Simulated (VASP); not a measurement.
# SbMo2N with PBE: from relaxation to properties, part 2 of 6

Wanted: the relaxed cell of SbMo2N and its properties. The cell is invented: it takes the structure of COD entry 1539074, MoP (space group 187 there), with some of its atoms replaced by other elements, volume scaled by an estimate. It may not be a known or stable phase.

VASP 6.6.1; PBE, no spin polarisation; plane waves and PAW (Sb, Mo_sv, N); invented cell.

Still holding for the runs below: This run has no spin polarisation, although Mo can carry a moment. The k-mesh is coarse for a metal.

So far. Step 2 (Full relaxation (PBE)): It ends with a largest force of 0.002 eV/Å and a pressure of -0.03 GPa. The relaxed cell has a = 3.114, c = 6.914 Å (conventional setting).

## Step 3: Second relaxation

A relaxation keeps the plane waves of the cell it began with, so it is repeated from the new cell, on a basis made for it.

File INCAR:

```
SYSTEM = SbMo2N
PREC = Accurate
ENCUT = 520
EDIFF = 1E-06
NELM = 100
ISMEAR = -1
SIGMA = 0.05
LREAL = .FALSE.
ALGO = Normal
GGA = PE
NBANDS = 25
LORBIT = 11
LWAVE = .FALSE.
LCHARG = .FALSE.
KPAR = 2
IBRION = 2
NSW = 60
ISIF = 3
EDIFFG = -0.01
```

File POSCAR:

```
SbMo2N
1.0
    3.1135837604      0.0000000000      0.0000000000
   -1.5567918802      2.6964427163      0.0000000000
    0.0000000000      0.0000000000      6.9141503104
Sb Mo N
1 2 1
Direct
    0.3333333300      0.6666666700      0.0000000000
    0.0000000000      0.0000000000      0.3111545610
    0.0000000000      0.0000000000      0.6888454390
    0.3333333300      0.6666666700      0.5000000000
```

File KPOINTS:

```
Automatic mesh
0
Gamma
8 8 4
0 0 0
```

Potentials, in the order of the species: Sb, Mo_sv and N (PBE family, release 64).

Launch:

```
$ mpirun -np 2 vasp_std
```

The program printed:

```text
[... set-up lines as in an earlier step ...]
 entering main loop
       N       E                     dE             d eps       ncg     rms          rms(c)
DAV:   1     0.385499044283E+03    0.38550E+03   -0.22161E+04  1508   0.150E+03
DAV:   2    -0.217019254087E+02   -0.40720E+03   -0.40073E+03  1840   0.437E+02
DAV:   3    -0.368649591961E+02   -0.15163E+02   -0.14920E+02  1920   0.863E+01
DAV:   4    -0.371195076424E+02   -0.25455E+00   -0.25392E+00  1685   0.119E+01
DAV:   5    -0.371241947170E+02   -0.46871E-02   -0.46819E-02  1945   0.159E+00    0.265E+01
DAV:   6    -0.343058517325E+02    0.28183E+01   -0.21599E+01  1733   0.286E+01    0.797E+00
DAV:   7    -0.338461156069E+02    0.45974E+00   -0.29434E+00  1791   0.102E+01    0.597E+00
DAV:   8    -0.337807608121E+02    0.65355E-01   -0.42357E-01  1620   0.450E+00    0.543E-01
DAV:   9    -0.337793410749E+02    0.14197E-02   -0.29444E-02  1886   0.979E-01    0.264E-01
DAV:  10    -0.337790361334E+02    0.30494E-03   -0.24209E-03  1821   0.412E-01    0.961E-02
DAV:  11    -0.337790639464E+02   -0.27813E-04   -0.26876E-04  2017   0.139E-01    0.385E-02
DAV:  12    -0.337790763532E+02   -0.12407E-04   -0.83657E-05  1777   0.552E-02    0.180E-02
DAV:  13    -0.337790731349E+02    0.32182E-05   -0.14928E-05  1635   0.218E-02    0.509E-03
DAV:  14    -0.337790728977E+02    0.23719E-06   -0.10283E-06  1014   0.776E-03
   1 F= -.33779073E+02 E0= -.33771897E+02  d E =-.337791E+02
 curvature:   0.00 expect dE= 0.000E+00 dE for cont linesearch  0.000E+00
 trial: gam= 0.00000 g(F)=  0.159E-07 g(S)=  0.113E-03 ort = 0.000E+00 (trialstep = 0.100E+01)
 search vector abs. value=  0.113E-03
 bond charge predicted
       N       E                     dE             d eps       ncg     rms          rms(c)
DAV:   1    -0.337797219091E+02   -0.64877E-03   -0.23342E-02  1527   0.128E+00    0.203E-01
DAV:   2    -0.337792018528E+02    0.52006E-03   -0.25109E-03  1636   0.319E-01    0.612E-02
DAV:   3    -0.337791112241E+02    0.90629E-04   -0.28931E-04  1708   0.968E-02    0.307E-02
DAV:   4    -0.337790922028E+02    0.19021E-04   -0.61917E-05  1751   0.578E-02    0.991E-03
DAV:   5    -0.337790909595E+02    0.12433E-05   -0.25608E-06  1455   0.128E-02    0.578E-03
DAV:   6    -0.337790899849E+02    0.97464E-06   -0.45302E-07   814   0.527E-03
   2 F= -.33779090E+02 E0= -.33771868E+02  d E =-.170871E-04
 trial-energy change:   -0.000017  1 .order   -0.000019   -0.000113    0.000075
 step:   0.5993(harm=  0.5993)  dis= 0.00001  next Energy=   -33.779107 (dE=-0.338E-04)
 bond charge predicted
       N       E                     dE             d eps       ncg     rms          rms(c)
DAV:   1    -0.337792054813E+02   -0.11452E-03   -0.37397E-03  1525   0.513E-01    0.815E-02
DAV:   2    -0.337791209611E+02    0.84520E-04   -0.39913E-04  1637   0.127E-01    0.244E-02
DAV:   3    -0.337791074228E+02    0.13538E-04   -0.45525E-05  1682   0.385E-02    0.122E-02
DAV:   4    -0.337791052607E+02    0.21622E-05   -0.98030E-06  1740   0.230E-02    0.400E-03
DAV:   5    -0.337791056434E+02   -0.38278E-06   -0.36924E-07   792   0.509E-03
   3 F= -.33779106E+02 E0= -.33771902E+02  d E =-.327457E-04
 curvature:  -0.30 expect dE=-0.107E-04 dE for cont linesearch -0.693E-07
 trial: gam= 0.36238 g(F)=  0.591E-05 g(S)=  0.298E-04 ort =-0.511E-05 (trialstep = 0.920E+00)
 search vector abs. value=  0.469E-04
 reached required accuracy - stopping structural energy minimisation
```

Elapsed: 27 s, on 2 MPI ranks of AMD EPYC 9R14 (Zen 4), shared host; peak memory 0.36 GiB.

Parts of OUTCAR (step 3):

```text
  LATTYP: Found a hexagonal cell.
 ALAT       =     3.1135837604
 C/A-ratio  =     2.2206405359

The static configuration has the point symmetry D_3h.

 Found     30 irreducible k-points:

   dimension x,y,z NGX =    24 NGY =   24 NGZ =   54
   dimension x,y,z NGXF=    48 NGYF=   48 NGZF=  108

   ENCUT  =  520.0 eV  38.22 Ry    6.18 a.u.   5.79  5.79 12.86*2*pi/ulx,y,z

   NELECT =      38.0000    total number of electrons

 E-fermi :  12.1979

 k-point     1 :       0.0000    0.0000    0.0000
  band No.  band energies     occupation
    ...
     15       8.4595      2.00000
     16      10.9159      2.00000
     17      10.9159      2.00000
     18      11.1418      2.00000
     19      11.1418      2.00000
     20      13.2405      0.00000
     21      13.2405      0.00000
     22      13.3457      0.00000
     23      14.4425      0.00000
     24      14.8996      0.00000
    ...

 k-point     2 :       0.1250    0.0000    0.0000
  band No.  band energies     occupation
    ...
     15       8.6274      2.00000
     16      10.4929      2.00000
     17      10.7681      2.00000
     18      10.9116      2.00000
     19      11.4780      2.00000
     20      12.7243      0.00005
     21      13.1610      0.00000
     22      14.3965      0.00000
     23      14.4072      0.00000
     24      15.1039      0.00000
    ...

  Total       -0.0337991     -0.0337991     -0.0137872     -0.0000000      0.0000000      0.0000000
  in kB       -0.9324201     -0.9324202     -0.3803510     -0.0000000      0.0000000      0.0000000
  external PRESSURE =      -0.7483971 kB  Pullay stress =       0.0000000 kB

  energy-cutoff  :      520.00
  volume of cell :       58.08
      direct lattice vectors                 reciprocal lattice vectors
     3.113281111 -0.000000000  0.000000000     0.321204531  0.185447517 -0.000000000
    -1.556640555  2.696180614 -0.000000000     0.000000000  0.370895034 -0.000000000
     0.000000000  0.000000000  6.918888086    -0.000000000  0.000000000  0.144531894

 POSITION                                       TOTAL-FORCE (eV/Angst)
 -----------------------------------------------------------------------------------
     -0.00000      1.79745      6.91889        -0.000000      0.000000     -0.000000
      0.00000      0.00000      2.15283         0.000000      0.000000      0.007827
      0.00000      0.00000      4.76606        -0.000000     -0.000000     -0.007827
     -0.00000      1.79745      3.45944         0.000000     -0.000000     -0.000000
 -----------------------------------------------------------------------------------
    total drift:                                0.000010     -0.000006     -0.000000

  FREE ENERGIE OF THE ION-ELECTRON SYSTEM (eV)
  ---------------------------------------------------
  free  energy   TOTEN  =       -33.7791056434 eV

  energy  without entropy=      -33.7646988370  energy(sigma->0) =      -33.77190224

 total charge
# of ion       s       p       d       tot
------------------------------------------
    1        1.103   1.355   0.104   2.561
    2        2.256   6.172   3.969  12.397
    3        2.256   6.172   3.969  12.397
    4        1.242   2.393   0.000   3.635
--------------------------------------------------
tot          6.857  16.091   8.042  30.990

[... 3 parts as in an earlier step ...]

[... 7 further parts left out ...]
```

Little changed from the start: no atom moved by 0.005 Å and no cell edge by 0.1 %.

Numbers from this step:

| Quantity | Value |
| --- | --- |
| Fermi energy | 12.20 eV |
| pressure | -0.07484 GPa |
| SCF cycles over all ionic steps | 25 |

It ends with a largest force of 0.008 eV/Å and a pressure of -0.07 GPa. The volume moved by only 0.05 %, so the volume is settled.

## Step 4: Density, ELF and potential (PBE)

The relaxed cell gets a fresh self-consistent run, on a basis set for its own volume, to fix the density and to check the remaining stress.

Edit INCAR of step 3 so:

```diff
@@ -13,7 +13,5 @@
 LWAVE = .FALSE.
-LCHARG = .FALSE.
-KPAR = 2
-IBRION = 2
-NSW = 60
-ISIF = 3
-EDIFFG = -0.01
+LCHARG = .TRUE.
+ISIF = 2
+LELF = .TRUE.
+LVHAR = .TRUE.
```

File POSCAR:

```
SbMo2N
1.0
    3.1132811107      0.0000000000      0.0000000000
   -1.5566405554      2.6961806140      0.0000000000
    0.0000000000      0.0000000000      6.9188880860
Sb Mo N
1 2 1
Direct
    0.3333333300      0.6666666700      0.0000000000
    0.0000000000      0.0000000000      0.3111528614
    0.0000000000      0.0000000000      0.6888471386
    0.3333333300      0.6666666700      0.5000000000
```

KPOINTS is that of step 3.

Launch:

```
$ mpirun -np 2 vasp_std
```

The program printed:

```text
[banner, memory and clock lines left out]
running    2 mpi-ranks, on    1 nodes
 distrk:  each k-point on    2 cores,    1 groups
 distr:  one band on    1 cores,    2 groups

 POSCAR found type information on POSCAR SbMoN
 POSCAR found :  3 types and       4 ions
 LDA part: xc-table for (Slater+PW92), standard interpolation
|                                                                             |
|           W    W    AA    RRRRR   N    N  II  N    N   GGGG   !!!           |
|           W    W   A  A   R    R  NN   N  II  NN   N  G    G  !!!           |
|           W    W  A    A  R    R  N N  N  II  N N  N  G       !!!           |
|           W WW W  AAAAAA  RRRRR   N  N N  II  N  N N  G  GGG   !            |
|           WW  WW  A    A  R   R   N   NN  II  N   NN  G    G                |
|           W    W  A    A  R    R  N    N  II  N    N   GGGG   !!!           |
|                                                                             |
|     The number of bands has been changed from the values supplied in [...]  |
|     The orbitals not found in the WAVECAR file will be initialized with     |
|     random numbers, which is usually adequate. For correlated               |
|     calculations, however, you should redo the groundstate calculation.     |
|     I found NBANDS = 25. Now, NBANDS = 26.                                  |
|                                                                             |

 POSCAR, INCAR and KPOINTS ok, starting setup
 FFT: planning ... GRIDC
 FFT: planning ... GRID_SOFT
 FFT: planning ... GRID
 WAVECAR not read
 entering main loop
       N       E                     dE             d eps       ncg     rms          rms(c)
DAV:   1     0.388258614606E+03    0.38826E+03   -0.22175E+04  1576   0.145E+03
DAV:   2    -0.216015890499E+02   -0.40986E+03   -0.40269E+03  1898   0.427E+02
DAV:   3    -0.368275948127E+02   -0.15226E+02   -0.14857E+02  1842   0.839E+01
DAV:   4    -0.371219780207E+02   -0.29438E+00   -0.29305E+00  1844   0.119E+01
DAV:   5    -0.371257726664E+02   -0.37946E-02   -0.37932E-02  1868   0.144E+00    0.265E+01
DAV:   6    -0.343160882860E+02    0.28097E+01   -0.18450E+01  1772   0.275E+01    0.788E+00
DAV:   7    -0.338507554895E+02    0.46533E+00   -0.25208E+00  1822   0.100E+01    0.603E+00
DAV:   8    -0.337809074547E+02    0.69848E-01   -0.41800E-01  1644   0.443E+00    0.538E-01
DAV:   9    -0.337793632175E+02    0.15442E-02   -0.24455E-02  1822   0.919E-01    0.250E-01
DAV:  10    -0.337790700569E+02    0.29316E-03   -0.21461E-03  1880   0.383E-01    0.954E-02
DAV:  11    -0.337790988584E+02   -0.28802E-04   -0.24740E-04  1916   0.130E-01    0.382E-02
DAV:  12    -0.337791128010E+02   -0.13943E-04   -0.50020E-05  1876   0.470E-02    0.169E-02
DAV:  13    -0.337791109875E+02    0.18134E-05   -0.78441E-06  1606   0.183E-02    0.549E-03
DAV:  14    -0.337791106485E+02    0.33900E-06   -0.71024E-07   830   0.735E-03
   1 F= -.33779111E+02 E0= -.33771908E+02  d E =-.144060E-01
```

The job ended after 16 s (2 MPI ranks; peak memory 0.28 GiB).

OUTCAR, selected parts (step 4):

```text
  LATTYP: Found a hexagonal cell.
 ALAT       =     3.1132811107
 C/A-ratio  =     2.2223782049

The static configuration has the point symmetry D_3h.

 Found     30 irreducible k-points:

   k-points           NKPTS =     30   k-points in BZ     NKDIM =     30   number of bands    NBANDS=     26

   NELECT =      38.0000    total number of electrons

 E-fermi :  12.1980

 k-point     1 :       0.0000    0.0000    0.0000
  band No.  band energies     occupation
    ...
     15       8.4596      2.00000
     16      10.9160      2.00000
     17      10.9160      2.00000
     18      11.1419      2.00000
     19      11.1419      2.00000
     20      13.2406      0.00000
     21      13.2406      0.00000
     22      13.3459      0.00000
     23      14.4426      0.00000
     24      14.8998      0.00000
    ...

 k-point     2 :       0.1250    0.0000    0.0000
  band No.  band energies     occupation
    ...
     15       8.6275      2.00000
     16      10.4930      2.00000
     17      10.7682      2.00000
     18      10.9117      2.00000
     19      11.4781      2.00000
     20      12.7245      0.00005
     21      13.1611      0.00000
     22      14.3966      0.00000
     23      14.4074      0.00000
     24      15.1041      0.00000
    ...

  Total       -0.0368540     -0.0368540     -0.0136305      0.0000000     -0.0000000      0.0000000
  in kB       -1.0166976     -1.0166977     -0.3760271      0.0000000     -0.0000000      0.0000000
  external PRESSURE =      -0.8031408 kB  Pullay stress =       0.0000000 kB

  energy-cutoff  :      520.00
  volume of cell :       58.08
      direct lattice vectors                 reciprocal lattice vectors
     3.113281111  0.000000000  0.000000000     0.321204531  0.185447517  0.000000000
    -1.556640555  2.696180614  0.000000000     0.000000000  0.370895034  0.000000000
     0.000000000  0.000000000  6.918888086     0.000000000  0.000000000  0.144531894

 POSITION                                       TOTAL-FORCE (eV/Angst)
 -----------------------------------------------------------------------------------
     -0.00000      1.79745      0.00000         0.000000      0.000000     -0.000000
      0.00000      0.00000      2.15283        -0.000000      0.000000      0.007910
      0.00000      0.00000      4.76606        -0.000000     -0.000000     -0.007910
     -0.00000      1.79745      3.45944        -0.000000      0.000000     -0.000000
 -----------------------------------------------------------------------------------
    total drift:                                0.000010     -0.000006     -0.000000

  FREE ENERGIE OF THE ION-ELECTRON SYSTEM (eV)
  ---------------------------------------------------
  free  energy   TOTEN  =       -33.7791106485 eV

  energy  without entropy=      -33.7647046245  energy(sigma->0) =      -33.77190764

[... 5 parts as in an earlier step ...]

[... 6 further parts left out ...]
```

Numbers from this step:

| Quantity | Value |
| --- | --- |
| electronic steps | 14 |
| bands | 26 |
| pressure | -0.08031 GPa |

Valence electrons inside each PAW sphere by angular momentum. Sphere charges, by row:

```csv
atom,s (e),p (e),d (e),tot (e)
Sb1,1.103,1.355,0.104,2.561
Mo2,2.256,6.172,3.969,12.4
Mo3,2.256,6.172,3.969,12.4
N4,1.242,2.393,0,3.635
```

Electrostatic potential energy in the ac plane at fractional y = 0.667, with atoms of Sb and N within 0.2 Å of it. With pseudopotentials it is smooth inside the atoms' cores, unlike the true potential.

Ten even steps from '_' (-84 eV) to '@' (0 eV), each cell a mean:
```
%%**--__________..==##@@@@@@@@@@
@@##++::..____..--**%%@@@@@@@@@@
@@@@%%##++++++**##%%@@@@@@@@@@@@
@@@@@@@@%%%%%%@@@@@@@@@@@@@@@@@@
@@@@@@@@@@@@@@@@@@@@@@@@@@@@@@@@
@@@@@@@@@@@@@@@@@@@@@@%%%%%%%%%%
%%@@@@@@@@@@@@@@@@@@@@%%########
%%@@@@@@@@@@@@@@@@@@@@%%##**####
%%@@@@@@@@@@@@@@@@@@@@%%%%####%%
@@@@@@@@%%####%%@@@@@@@@@@@@@@@@
@@@@@@**======++##@@@@@@@@@@@@@@
@@@@%%==--++++--++@@@@@@@@@@@@@@
@@@@%%++--======**@@@@@@@@@@@@@@
@@@@@@%%##****##@@@@@@@@@@@@@@@@
@@@@@@@@@@@@@@@@@@@@@@@@%%%%%%%%
%%@@@@@@@@@@@@@@@@@@@@%%########
%%@@@@@@@@@@@@@@@@@@@@%%##****##
%%@@@@@@@@@@@@@@@@@@@@%%%%####%%
@@@@@@@@@@@@@@@@@@@@@@@@@@%%%%@@
@@@@@@@@@@@@@@@@@@@@@@@@@@@@@@@@
@@@@%%####****##%%@@@@@@@@@@@@@@
@@%%**==::::::--++##%%@@@@@@@@@@
%%**--..________..==##@@@@@@@@@@
%%++::____________--**%%@@@@@@@@
```
Columns run along a (3.1 Å; values clipped at the 3rd and 97th percentile), rows up along c (6.9 Å). Atoms in or near the plane, at fractional coordinates: Sb at (0.33, 0.00), N at (0.33, 0.50).

Valence density in the ac plane at fractional y = 0.667, with atoms of Sb and N within 0.2 Å of it. It is the smooth field of the valence electrons, not physical close to the nuclei.

Values in e/Å³, 24 rows by 16 columns, each cell a mean:
```
 0.3  0.4  0.3  0.2  0.0 -0.2 -0.1  0.0  0.2  0.4  0.4  0.3  0.3  0.2  0.2  0.3
 0.3  0.4  0.4  0.3  0.2  0.2  0.2  0.3  0.4  0.4  0.4  0.3  0.2  0.2  0.2  0.3
 0.3  0.3  0.4  0.4  0.4  0.4  0.4  0.4  0.4  0.4  0.3  0.3  0.2  0.2  0.2  0.2
 0.3  0.3  0.3  0.4  0.4  0.4  0.4  0.4  0.3  0.3  0.3  0.3  0.2  0.2  0.2  0.3
 0.3  0.3  0.3  0.3  0.3  0.3  0.3  0.3  0.3  0.3  0.3  0.3  0.3  0.3  0.3  0.3
 0.4  0.3  0.3  0.2  0.2  0.2  0.2  0.2  0.2  0.3  0.3  0.4  0.5  0.6  0.6  0.5
 0.5  0.4  0.3  0.2  0.2  0.2  0.2  0.2  0.2  0.3  0.4  0.6  0.8  0.9  0.9  0.8
 0.6  0.4  0.3  0.3  0.3  0.3  0.3  0.3  0.3  0.3  0.4  0.6  0.8  1.0  1.0  0.8
 0.5  0.4  0.4  0.4  0.5  0.5  0.5  0.5  0.4  0.4  0.4  0.5  0.6  0.7  0.7  0.6
 0.4  0.4  0.6  0.9  1.3  1.5  1.5  1.2  0.8  0.5  0.4  0.3  0.3  0.4  0.4  0.4
 0.4  0.6  1.0  1.7  2.6  3.0  2.9  2.3  1.5  0.8  0.5  0.3  0.3  0.2  0.2  0.3
 0.4  0.7  1.3  2.4  3.4  3.6  3.6  3.1  2.0  1.0  0.5  0.3  0.2  0.2  0.2  0.3
 0.4  0.6  1.1  2.1  3.0  3.4  3.3  2.8  1.7  0.9  0.5  0.3  0.2  0.2  0.2  0.3
 0.4  0.5  0.7  1.1  1.6  1.9  1.8  1.4  1.0  0.6  0.4  0.3  0.3  0.3  0.3  0.3
 0.4  0.4  0.4  0.6  0.7  0.8  0.8  0.6  0.5  0.4  0.4  0.4  0.5  0.6  0.6  0.5
 0.5  0.4  0.3  0.3  0.3  0.3  0.3  0.3  0.3  0.3  0.4  0.6  0.8  1.0  0.9  0.8
 0.6  0.4  0.3  0.2  0.2  0.2  0.2  0.2  0.2  0.3  0.4  0.6  0.8  1.0  1.0  0.8
 0.4  0.3  0.3  0.2  0.2  0.2  0.2  0.2  0.2  0.3  0.3  0.5  0.6  0.7  0.7  0.6
 0.3  0.3  0.3  0.2  0.2  0.2  0.2  0.2  0.3  0.3  0.3  0.3  0.4  0.4  0.4  0.4
 0.3  0.3  0.3  0.3  0.3  0.3  0.3  0.3  0.3  0.3  0.3  0.3  0.3  0.3  0.3  0.3
 0.3  0.3  0.4  0.4  0.4  0.4  0.4  0.4  0.4  0.4  0.3  0.3  0.2  0.2  0.2  0.2
 0.3  0.4  0.4  0.4  0.3  0.3  0.3  0.3  0.4  0.4  0.4  0.3  0.2  0.2  0.2  0.3
 0.3  0.4  0.4  0.2  0.0 -0.1 -0.1  0.1  0.3  0.4  0.4  0.3  0.3  0.2  0.2  0.3
 0.3  0.4  0.3  0.1 -0.1 -0.3 -0.3 -0.1  0.2  0.3  0.4  0.3  0.3  0.2  0.2  0.3
```
Columns run along a (3.1 Å), rows up along c (6.9 Å). Atoms in or near the plane, at fractional coordinates: Sb at (0.33, 0.00), N at (0.33, 0.50).

ELF in the ac plane at fractional y = 0.667, with atoms of Sb and N within 0.2 Å of it. It is the smooth field of the valence electrons, not physical close to the nuclei.

Ten even steps from '_' (0.12) to '@' (0.80), each cell a mean:
```
##%%%%%%**++**##%%%%%%##++--==++
##%%@@@@%%####%%@@@@%%##++--==++
**%%@@@@@@%%%%@@@@%%##**==::--==
==**####%%####%%####++--::....::
..::--============--::..________
................................
::..________________..::--------
::____....::::..____..::======--
....::==******++--..__..::----::
..--**@@@@@@@@@@%%++::__________
::**@@@@%%**##@@@@%%++..________
==%%@@@@++..::**@@@@##--..____..
--##@@@@##==++%%@@@@**::______..
..==##@@@@@@@@@@@@**--__________
__..--**##%%%%##++::..__..::::..
..____..::----::..____::--====--
::..________________..::--====--
..........................::::..
..::::------------::....________
--==****########**++==::..____..
**##%%@@%%%%%%%%@@%%##++--::::==
##%%@@@@%%%%%%%%@@@@%%**==----++
##%%@@%%##****##%%@@%%##++--==++
##%%%%##**==++**%%%%%%##++--==++
```
Columns run along a (3.1 Å), rows up along c (6.9 Å). Atoms in or near the plane, at fractional coordinates: Sb at (0.33, 0.00), N at (0.33, 0.50).

In this run the pressure is -0.08 GPa, small enough to go on; single stress components reach 0.10 GPa.

(Continued in part 3 of 6.)

[Lines on the potential files, build, host, timing and source positions are cut from VASP's logs without a mark.]

[Logs are printed without paths, hosts, clocks, repeated set-up lines and the standing remarks that a program may print on its own settings, such as how far it seeks lower states.]

[Hosts, paths, dates, database ids (printed as entryN), source tags and the programs' standing remarks are cut or masked in the printed files.]

[In band tables of VASP the shares of atoms and orbitals are scaled to a sum of 1 inside the atoms' spheres.]
